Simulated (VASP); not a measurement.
# LiMg in VASP: a series of runs, part 2 of 3

VASP 6.6.1.

### Step 3. Single point, LDA

This run uses another cell than the first one, of 42.95 Å³/atom, 1.238 times its volume.

Input file INCAR:

```
SYSTEM = LiMg
PREC     = Accurate       ! precision mode
ENCUT    = 520            ! plane-wave cutoff, eV
EDIFF    = 1E-6           ! SCF threshold, eV
ISMEAR   = -1             ! smearing method
SIGMA    = 0.1            ! smearing width, eV
LREAL    = .False.        ! projectors in reciprocal space
LASPH    = .True.         ! aspherical terms in the spheres
NELM     = 80             ! most SCF steps
ALGO     = Normal         ! electronic algorithm
ISIF     = 2              ! what is computed and relaxed
LWAVE    = .False.        ! write WAVECAR
LCHARG   = .False.        ! write CHGCAR
LDIPOL   = .True.       
IDIPOL   = 3            
DIPOL    = 0.5 0.5 0.500
NBANDS   = 13             ! bands
```

Input file KPOINTS:

```
regular mesh
0
Gamma
  4 5 1
  0 0 0
```

Input file POSCAR:

```
LiMg
1.0
    4.8300003491      0.0000000000      0.0000000000
    0.0000000000      3.4153260000      0.0000000000
    0.0000000000      0.0000000000     10.4150001746
Li Mg
2 2
Direct
    0.0000000000      0.0000000000      0.3840614434
    0.5000000000      0.0000000000      0.6159385566
    0.5000000000      0.5000000000      0.3840614434
    0.0000000000      0.5000000000      0.6159385566
```

Potentials or basis: VASP PAW LDA potentials, release 64 (Li_sv, Mg).

The run is started by

```sh
$ cat potpaw_LDA.64/Li_sv/POTCAR potpaw_LDA.64/Mg/POTCAR > POTCAR
$ mpirun -np 1 vasp_std > vasp.out
```

OUTCAR:

```text
SYSTEM = LiMg
   PREC = Accurate
   ENCUT = 520
   EDIFF = 1E-6
   ISMEAR = -1
   LREAL = .False.
   LASPH = .True.
   NELM = 80
   ISIF = 2

 ion  position               nearest neighbor table
   1  0.000  0.000  0.384-   4 2.96   4 2.96   3 2.96   3 2.96   3 2.96   3 2.96
   2  0.500  0.000  0.616-   3 2.96   3 2.96   4 2.96   4 2.96   4 2.96   4 2.96
   3  0.500  0.500  0.384-   2 2.96   2 2.96   1 2.96   1 2.96   1 2.96   1 2.96   4 3.42   4 3.42

   4  0.000  0.500  0.616-   1 2.96   1 2.96   2 2.96   2 2.96   2 2.96   2 2.96   3 3.42   3 3.42

  LATTYP: Found a simple orthorhombic cell.
 ALAT       =     3.4153260000
 B/A-ratio  =     1.4142135624
 C/A-ratio  =     3.0494893239

  Lattice vectors:

 A1 = (   0.0000000000,  -3.4153260000,   0.0000000000)
 A2 = (   4.8300003491,   0.0000000000,   0.0000000000)
 A3 = (   0.0000000000,   0.0000000000,  10.4150001746)

Analysis of symmetry for initial positions (statically):
=====================================================================
 Subroutine PRICEL returns:
 Original cell was already a primitive cell.

 Routine SETGRP: Setting up the symmetry group for a
 simple orthorhombic supercell.

 Subroutine GETGRP returns: Found  8 space group operations
 (whereof  4 operations were pure point group operations)
 out of a pool of  8 trial point group operations.

The static configuration has the point symmetry C_2v.
 The point group associated with its full space group is D_2h.

Analysis of symmetry for dynamics (positions and initial velocities):
=====================================================================
 Subroutine PRICEL returns:
 Original cell was already a primitive cell.

 Routine SETGRP: Setting up the symmetry group for a
 simple orthorhombic supercell.

 Subroutine GETGRP returns: Found  8 space group operations
 (whereof  4 operations were pure point group operations)
 out of a pool of  8 trial point group operations.

The dynamic configuration has the point symmetry C_2v.
 The point group associated with its full space group is D_2h.

 Subroutine INISYM returns: Found  8 space group operations
 (whereof  4 operations are pure point group operations),
 and found     1 'primitive' translations

----------------------------------------------------------------------------------------

                                     Primitive cell

  volume of cell :     171.8061

  direct lattice vectors                    reciprocal lattice vectors
     4.830000349  0.000000000  0.000000000     0.207039323  0.000000000  0.000000000
     0.000000000  3.415326000  0.000000000     0.000000000  0.292797818  0.000000000
     0.000000000  0.000000000 10.415000175     0.000000000  0.000000000  0.096015361

  length of vectors
     4.830000349  3.415326000 10.415000175     0.207039323  0.292797818  0.096015361

  position of ions in fractional coordinates (direct lattice)
     0.000000000  0.000000000  0.384061443
     0.500000000  0.000000000  0.615938557
     0.500000000  0.500000000  0.384061443
     0.000000000  0.500000000  0.615938557

  ion indices of the primitive-cell ions
   primitive index   ion index
                 1           1
                 2           2
                 3           3
                 4           4

----------------------------------------------------------------------------------------

 KPOINTS: regular mesh

[... 44 lines left out ...]
   ICHARG =      2    charge: 1-file 2-atom 10-const
   ISPIN  =      1    spin polarized calculation?
   LNONCOLLINEAR =      F non collinear calculations
   LSORBIT =      F    spin-orbit coupling
   LASPH  =      T    aspherical Exc in radial PAW
   ENCUT  =  520.0 eV  38.22 Ry    6.18 a.u.   8.98  6.35 19.36*2*pi/ulx,y,z
   NELM   =     80;   NELMIN=  2; NELMDL= -5     # of ELM steps
   EDIFF  = 0.1E-05   stopping-criterion for ELM
   LREAL  =      F    real-space projection
   EDIFFG = 0.1E-04   stopping-criterion for IOM
   NSW    =      0    number of steps for IOM
   IBRION =     -1    ionic relax: 0-MD 1-quasi-New 2-CG
   NFREE  =      0    steps in history (QN), initial steepest desc. (CG)
   ISIF   =      2    stress and relaxation
   ISYM   =      2    0-nonsym 1-usesym 2-fastsym
   POTIM  = 0.5000    time-step for ionic-motion
   TEBEG  =    0.0;   TEEND  =   0.0 temperature during run
   PSTRESS=    0.0 pullay stress
   NELECT =      10.0000    total number of electrons
   NUPDOWN=      -1.0000    fix difference up-down
   EMIN   =  10.00;   EMAX   =-10.00  energy-range for DOS
   EFERMI =   0.00;   METHOD = LEGACY
   ISMEAR =    -1;   SIGMA  =   0.10  broadening in eV -4-tet -1-fermi 0-gaus
   EFERMI_NEDOS =   21; number of points for ismear=-14 and -15
   IALGO  =     38    algorithm
   IMIX   =      4    mixing-type and parameters
     AMIX     =   0.40;   BMIX     =  1.00
     AMIX_MAG =   1.60;   BMIX_MAG =  1.00
  volume/ion in A,a.u.               =      42.95       289.85
  Fermi-wavevector in a.u.,A,eV,Ry     =   0.634447  1.198931  5.476656  0.402523
  Thomas-Fermi vector in A             =   1.698445
   LORBIT       =      0    0 simple, 1 ext, 2 COOP (PROOUT), +10 PAW based schemes
   GGA     = CA    functional components
   LHFCALC =     F    Hartree Fock is set to
   AEXX    =    0.0000 exact exchange contribution
   IVDW    =     0    specifies the selected vdW correction
   LEPSILON=     F    determine dielectric tensor
   LRPA    =     F    only Hartree local field effects (RPA)
 non-spin polarized calculation
  energy-cutoff  :      520.00
  volume of cell :      171.81
 maximum number of plane-waves:      4686
 NGX is ok and might be reduce to    36
   NGX = 17   NGY = 13   NGZ = 39

 number of electron      10.0000000 magnetization

 number of electron       9.9999994 magnetization

 dipolmoment           0.000000      0.000000     -0.000000 electrons x Angstroem

 Free energy of the ion-electron system (eV)
  ---------------------------------------------------
  ext. energy  EPLUGINS =         0.00000000
  ---------------------------------------------------
  free energy    TOTEN  =        -6.52689403 eV

  energy without entropy =       -6.45787945  energy(sigma->0) =       -6.49238674

 E-fermi :  -0.9717     XC(G=0):  -5.2481

 val. band max:       -1.1330675119   @ k =   0.0000   0.0000   0.0000
 cond. band min:      -0.8187256764   @ k =   0.5000   0.4000   0.0000
 fundamental gap:      0.3143418354
 Fermi energy:        -0.9717480682

 k-point     1 :       0.0000    0.0000    0.0000
  band No.  band energies     occupation
      1     -46.6238      2.00000
      2     -46.6219      2.00000
      3      -5.7947      2.00000
      4      -3.4305      2.00000
      5      -1.1331      1.66771
      6      -0.8174      0.35201
      7       1.1407      0.00000
      8       1.5462      0.00000
      9       2.6181      0.00000
     10       2.7957      0.00000
     11       3.4708      0.00000
     12       4.8065      0.00000
     13       4.8718      0.00000
[... 114 lines left out ...]
  band No.  band energies     occupation
      1     -46.6211      2.00000
      2     -46.6211      2.00000
      3      -2.6636      2.00000
      4      -2.6636      2.00000
      5      -0.8187      0.35592
      6      -0.8187      0.35592
      7       0.6825      0.00000
      8       0.6825      0.00000
      9       2.4441      0.00000
     10       2.4441      0.00000
     11       2.8381      0.00000
     12       2.8381      0.00000
     13       4.8726      0.00000

------------------------ aborting loop because EDIFF is reached ----------------------------------------

 vacuum level on the upper side and lower side of the slab       (xc-potential included)        -1.285        -1.285

  FORCE on cell =-STRESS in cart. coord.  units (eV):
  Direction    XX          YY          ZZ          XY          YZ          ZX
  --------------------------------------------------------------------------------------
  -------------------------------------------------------------------------------------
  Total       -0.8291664     -0.6140238     -0.3275747      0.0000000      0.0000000      0.0000000
  in kB       -7.7323889     -5.7260773     -3.0547968      0.0000000      0.0000000      0.0000000
  external PRESSURE =      -5.5044210 kB  Pullay stress =       0.0000000 kB

 VOLUME and BASIS-vectors are now :
 -----------------------------------------------------------------------------
  energy-cutoff  :      520.00
  volume of cell :      171.81
      direct lattice vectors                 reciprocal lattice vectors
     4.830000349  0.000000000  0.000000000     0.207039323  0.000000000  0.000000000
     0.000000000  3.415326000  0.000000000     0.000000000  0.292797818  0.000000000
     0.000000000  0.000000000 10.415000175     0.000000000  0.000000000  0.096015361

 POSITION                                       TOTAL-FORCE (eV/Angst)
 -----------------------------------------------------------------------------------
      0.00000      0.00000      4.00000         0.000000      0.000000     -0.000684
      2.41500      0.00000      6.41500         0.000000      0.000000      0.000684
      2.41500      1.70766      4.00000         0.000000      0.000000      0.194547
      0.00000      1.70766      6.41500         0.000000      0.000000     -0.194547
 -----------------------------------------------------------------------------------
    total drift:                                0.000000     -0.000000      0.000000

  FREE ENERGIE OF THE ION-ELECTRON SYSTEM (eV)
  ---------------------------------------------------
  free  energy   TOTEN  =        -6.5268940345 eV

  energy  without entropy=       -6.4578794456  energy(sigma->0) =       -6.49238674

 vacuum level on the upper side and lower side of the slab         1.482         1.482
```

Run time: 13 s. Hardware: 1 thread of Intel Xeon 6975P-C, shared host; peak memory 0.21 GiB.

What came out:

```
Free energy            : -6.5269 eV
Largest force          : 0.195 eV/Å
Band gap on the k mesh : zero (band 5 reaches -0.64 eV, above the bottom of band 6 at -1.62 eV)
```

Forces on the atoms (eV/Å):
```
Li   0.000  0.000 -0.001
Li   0.000  0.000  0.001
Mg   0.000  0.000  0.195
Mg   0.000  0.000 -0.195
```

Levels at points of the mesh, in eV from the Fermi level:
```csv
k point,band 1,band 2,band 3,band 4,band 5,band 6,band 7,band 8,band 9,band 10
"(0.00, 0.00, 0.00)",-45.65,-45.65,-4.82,-2.46,-0.16,0.15,2.11,2.52,3.59,3.77
"(0.50, 0.00, 0.00)",-45.65,-45.65,-3.54,-3.54,-0.65,-0.65,1.43,1.43,4.95,4.95
```

Caveat: the k points lie up to 0.37 Å⁻¹ apart; the cutoff is under 1.25 times the usual one of these potentials, so pressure, stress and relaxed cells hold a basis-set (Pulay) error.

### Step 4. Single point, LDA

This run uses another cell than the first one, of 51.20 Å³/atom, 1.475 times its volume.

Input file INCAR:

```
SYSTEM = LiMg
PREC = Accurate ; ENCUT = 520
EDIFF = 1E-6 ; ISMEAR = -1
SIGMA = 0.1 ; LREAL = .False.
LASPH = .True. ; NELM = 100
ALGO = Normal ; ISIF = 2
LWAVE = .False. ; LCHARG = .False.
LDIPOL = .True. ; IDIPOL = 3
DIPOL = 0.5 0.5 0.500 ; GGA = CA
NBANDS = 13
```

Input file KPOINTS:

```
Automatic mesh
0
Gamma
  4 5 1
  0 0 0
```

Input file POSCAR:

```
LiMg
1.0
    4.8300003491      0.0000000000      0.0000000000
    0.0000000000      3.4153260000      0.0000000000
    0.0000000000      0.0000000000     12.4150001746
Li Mg
2 2
Direct
    0.0000000000      0.0000000000      0.4027386170
    0.5000000000      0.0000000000      0.5972613830
    0.5000000000      0.5000000000      0.4027386170
    0.0000000000      0.5000000000      0.5972613830
```

The run is started by

```sh
$ cat potpaw_LDA.64/Li_sv/POTCAR potpaw_LDA.64/Mg/POTCAR > POTCAR
$ mpirun -np 1 vasp_std > vasp.out
```

Run time: 17 s. Hardware: 1 thread of Intel Xeon 6975P-C, shared host; peak memory 0.23 GiB.

It converged, with:

```yaml
Free_energy: -6.5394 eV
Largest_force: 0.204 eV/Å
Band_gap_on_the_k_mesh: zero (band 5 reaches -1.02 eV, above the bottom of band 6 at -2.08 eV)
```

Forces in eV/Å, atoms in the order of the input:
```
Li   0.000  0.000  0.002
Li   0.000  0.000 -0.002
Mg   0.000  0.000  0.204
Mg   0.000  0.000 -0.204
```

Levels at points of the mesh, in eV from the Fermi level:
```tsv
k point	band 3	band 4	band 5	band 6	band 7	band 8
(0.00, 0.00, 0.00)	-4.83	-2.48	-0.10	0.14	2.06	2.50
(0.50, 0.00, 0.00)	-3.55	-3.55	-0.67	-0.67	1.48	1.48
```

Caveat: the k points lie up to 0.37 Å⁻¹ apart; the cutoff is under 1.25 times the usual one of these potentials, so pressure, stress and relaxed cells hold a basis-set (Pulay) error.

(Part 2 of 3 ends here.)

The «fundamental gap» in VASP's log is the distance between the sampled levels on either side of the Fermi energy, which even a metal has on a finite mesh.
